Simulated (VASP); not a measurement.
Runs of VASP 6.6.1 on C3N. The structure is that of space group Fm-3m (No. 225), or close to it. The cells are those of the table. 

```tsv
task	cell	k mesh	cutoff (eV)	gap on the mesh (eV)	pressure (GPa)	relaxed volume (Å³/atom)
single point	a = 3.380 Å, angles 60.0°, 4 atoms	16 × 16 × 16	520	none	0.0	-
relaxation of cell and atoms	relaxed from a = 3.388 Å, angles 60.0°, 4 atoms	16 × 16 × 16	600	-	0.1	6.80
relaxation of cell and atoms	relaxed from a = 4.137 Å, angles 60.0°, 4 atoms	6 × 6 × 6	600	-	-0.3	(a)
single point	a = 3.388 Å, angles 60.0°, 4 atoms	6 × 6 × 6	520	none	0.0	-
```

Alike in all rows: level PBE; potentials or basis VASP PAW PBE potentials, release 64 (C, N); no spin polarisation; smearing gaussian 0.1 eV.

Task: Estimate the missing entries.

Result: (a) 6.89.

Caveats: some runs use coarse meshes; the bands computed are all filled at some k points, so no gap is given (some runs); the volume moved by over 15 % at a fixed basis, so the end points are rough (some runs).

A gap of «none» marks levels without a gap at the run's occupations.

Wall time of the runs with 4 atoms in the input: PBE single point (2 runs), 6.3 to 49 s each; PBE cell relaxation (2 runs), 55 s to 3.2 min each. They ran on one MPI rank of Intel Xeon Platinum 8488C (Sapphire Rapids). The times give a sense of scale, and aren't a controlled comparison. The hosts were shared with other jobs, which can slow a run.

A closer look at the VASP input:

The output of one of the VASP runs behind these results (C3N, PBE, 16×16×16 mesh) holds a warning:

```
Your highest band is occupied at some k-points! Unless you are
performing a calculation for an insulator or semiconductor, without
unoccupied bands, you have included TOO FEW BANDS!! Please increase
the parameter NBANDS in file INCAR to ensure that the highest band
is unoccupied at all k-points. It is always recommended to include
a few unoccupied bands to accelerate the convergence of
molecular-dynamics runs (even for insulators or semiconductors),
since the presence of unoccupied bands improves wavefunction
prediction and helps to suppress 'band-crossings'.
```

With 12 bands the highest one wasn't always empty. A run without an empty band can't tell whether further states should be occupied, and if they should, its results are off.

The run was repeated with this line in the INCAR, all else as before:

```
NBANDS = 18
```

The warning no longer appears.

|  | first run | second run |
| --- | --- | --- |
| relaxed volume per atom (Å³) | 6.80 | 6.81 |

Here the values hardly move, which could only be known by checking.

Both runs used VASP 6.6.1, the later one in a build with local bug fixes. The second took 47 s on one core of an Intel Xeon 6975P-C, on a shared host.

Launch command of the runs:

```sh
cat potpaw_PBE.64/C/POTCAR potpaw_PBE.64/N/POTCAR > POTCAR
mpirun -np 1 vasp_std > vasp.out
```
